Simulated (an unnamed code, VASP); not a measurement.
# ZrSe2: results and run times by method

The system is a crystal of composition ZrSe2. A run at the G₀W₀+BSE@PBE level (3 atoms, 4×4×2 k mesh) finished in 2.3 min in VASP, with 4 MPI ranks on an Intel Xeon Platinum 8259CL (Cascade Lake).

Cell: 3 atoms, space group P-3m1, edges of 3.798, 3.798 and 6.192 Å, angles of 90°, 90° and 120°, 25.78 Å³ per atom. Single points, computed with VASP 6.6.1. Settings: no spin polarisation.

| Method | Basis | k mesh | Gap (eV) | Lowest direct exciton (eV) | Pressure (GPa) | Largest force (eV/Å) | Wall time | Hardware | Notes |
| --- | --- | --- | --- | --- | --- | --- | --- | --- | --- |
| PBE | PAW (Se_GW, Zr_sv_GW), 450 eV | 4×4×2 | 0.33 | – | 2.2 | 0.247 | 10 s | 1 MPI rank, AMD EPYC 9R45 (Zen 5) | also forces and stress |
| r²SCAN | PAW (Se, Zr_sv), 550 eV | 6×6×3 | 0.75 | – | 1.5 | 0.148 | 94 s | 1 MPI rank, Intel Xeon Platinum 8375C (Ice Lake) | also forces and stress |
| HF | PAW (Se, Zr_sv), 450 eV | 4×4×4 | 6.77 | – | 6.7 | 0.110 | 14 min | 4 MPI ranks, Intel Xeon Platinum 8488C (Sapphire Rapids) | PRECFOCK = Fast; also forces, stress and bands on a path |
| HSE06 | PAW (Se, Zr_sv), 400 eV | 5×5×3 | 1.14 | – | 0.8 | 0.023 | 11 min | 1 × NVIDIA H100 + 1 MPI rank, AMD EPYC 7R13 (Zen 3) | also forces, stress and fields on a grid |
| PBE0 | PAW (Se, Zr_sv), 450 eV | 4×4×4 | 1.69 | – | 0.8 | 0.021 | 9.0 min | 4 MPI ranks, Intel Xeon Platinum 8488C (Sapphire Rapids) | PRECFOCK = Fast; also forces, stress and bands on a path |
| r²SCANh | PAW (Se, Zr_sv), 450 eV | 4×4×4 | 1.14 | – | 1.3 | 0.063 | 8.9 min | 4 MPI ranks, Intel Xeon Platinum 8488C (Sapphire Rapids) | PRECFOCK = Fast; also forces, stress and bands on a path |
| G₀W₀@PBE | PAW (Se_GW, Zr_sv_GW), 350 eV | 4×4×2 | 1.12 | – | – | – | 4.9 min | 4 MPI ranks, Intel Xeon Platinum 8488C (Sapphire Rapids) | 756 bands; screening to 200 eV; PRECFOCK = Low |
| evGW@PBE | PAW (Se_GW, Zr_sv_GW), 450 eV | 3×3×2 | 1.50 | – | – | – | 7.6 min | 1 MPI rank, Intel Xeon Platinum 8488C (Sapphire Rapids) | 272 bands; screening to 100 eV; 4 iterations; PRECFOCK = Fast |
| evGW₀@PBE | PAW (Se_GW, Zr_sv_GW), 450 eV | 3×3×2 | 1.49 | – | – | – | 77 min | 1 MPI rank, AMD EPYC 7571 | 490 bands; screening to 150 eV; 4 iterations; PRECFOCK = Fast |
| G₀W₀+BSE@PBE | PAW (Se_GW, Zr_sv_GW), 350 eV | 4×4×2 | 1.04 | 1.71 | – | – | 2.3 min | 4 MPI ranks, Intel Xeon Platinum 8259CL (Cascade Lake) | 162 bands; screening to 160 eV; BSE over 6 filled and 8 empty bands; PRECFOCK = Fast in GW |

No ratio to PBE is drawn for the higher levels, since the runs differ in hardware and settings. The 1.12 eV of G₀W₀@PBE is a quasiparticle gap; its starting point has 0.33 eV. The exciton of G₀W₀+BSE@PBE is to be compared with that run's direct quasiparticle gap of 1.86 eV. The times of r²SCAN, HF, HSE06, PBE0 and r²SCANh include a first step with PBE, which took 29 s, 5.6 s, 40 s, 4.9 s and 4.9 s. Of the 2.3 min for G₀W₀+BSE@PBE, the GW step itself took 1.9 min and the BSE step took 11 s.

The starting cell is the same as above. Relaxations of cell and atoms, run with the unnamed code. Settings: no spin polarisation.

| Method | Basis | k mesh | Relaxed volume (Å³/atom) | Gap (eV) | Hardware | Notes |
| --- | --- | --- | --- | --- | --- | --- |
| PBE | PAW (an earlier set), 420 eV | 12×12×4 | 28.45 | 0.41 | 2 threads, Intel Xeon Platinum 8488C (Sapphire Rapids) |  |
| r²SCAN | PAW (an earlier set), 500 eV | 12×12×4 | 26.81 | 0.76 | 2 threads, Intel Xeon Platinum 8488C (Sapphire Rapids) |  |
| HSE06 | PAW, 420 eV | 4×4×3 | 28.18 | 1.22 | 2 threads, Arm Neoverse V1 | also fields on a grid |

No ratio to PBE is drawn for r²SCAN or HSE06, since the runs differ in hardware or settings.

The cell is the same as at the start above. Single points, run with the unnamed code. Settings: plane waves to 420 eV with PAW; no spin polarisation.

| Method | k mesh | Gap (eV) | Pressure (GPa) | Largest force (eV/Å) | Hardware | Notes |
| --- | --- | --- | --- | --- | --- | --- |
| PBE | 8×8×5 | 0.41 | 1.9 | 0.283 | 2 threads, Intel Xeon at 2.5 GHz (Skylake/Cascade Lake) | also forces and stress |
| G₀W₀@PBE | 6×6×4 | 1.17 | – | – | 1 × NVIDIA H100 + 2 threads, AMD EPYC 7R13 (Zen 3) | 573 empty bands; screening to 220 eV; contour deformation |

The 1.17 eV of G₀W₀@PBE is a quasiparticle gap; its starting point has 0.37 eV.

Each step of the G₀W₀+BSE@PBE run was launched with `mpirun -np 4 vasp_std > vasp.out`.

Each time is the wall time of a single run on a host shared with other jobs, which makes it rough. Other jobs may have used the GPU too. The unnamed code was a development build of December 2026. Gaps are read on the k mesh, which can miss the band edges. The results hold for the settings shown, and need not be converged.

A second look at the settings:

The output of one of the VASP runs behind these results (ZrSe2, GW on PBE, 3×3×2 mesh) holds a warning:

```
Automatic setting of frequency mesh for GW failed. Frequency mesh
properly not suitable for determining QP energies. Consider
increasing number of kpoints.
```

The frequency grid, with NOMEGA = 64 and OMEGAMAX left to VASP, is too coarse for a Kohn–Sham gap of 0.53 eV. By default VASP stretches the grid to reach the deepest valence level, and Zr_sv_GW holds deep semicore states, so few points are left for the transitions near the gap. The warning speaks of k-points, but it appears when OMEGAMAX/NOMEGA is more than about half the Kohn–Sham gap, and a denser frequency grid ends it on the same k mesh.

So the calculation was run again with these lines in the INCAR, and nothing else changed:

```
NOMEGA = 128
OMEGAMAX = 30
```

The warning no longer appears. A third run, with NOMEGA = 224, tests whether that is enough.

|  | first run | second run | third run |
| --- | --- | --- | --- |
| quasiparticle gap (eV) | 1.50 | 1.40 | 1.38 |
| least direct quasiparticle gap (eV) | 2.13 | 2.02 | 2.00 |

The coarse grid made the gap 0.10 eV wider than the second run's. Refining further moves it by only 0.02 eV, so about 1.38 eV is the value to keep from these settings. The k mesh, the bands and the response cutoff are unchanged, so this says nothing about their convergence.

All runs used VASP 6.6.1, the later ones in a build with local bug fixes that don't change this comparison. The second took 7.3 min on one core of an Intel Xeon 6975P-C, on a shared host.

One of the unnamed-code runs was started with `dft run input.yaml --threads 2 --pin off --max-ram 5632MiB --backend cpu --events-out ev --progress --plain --runs-dir out`.
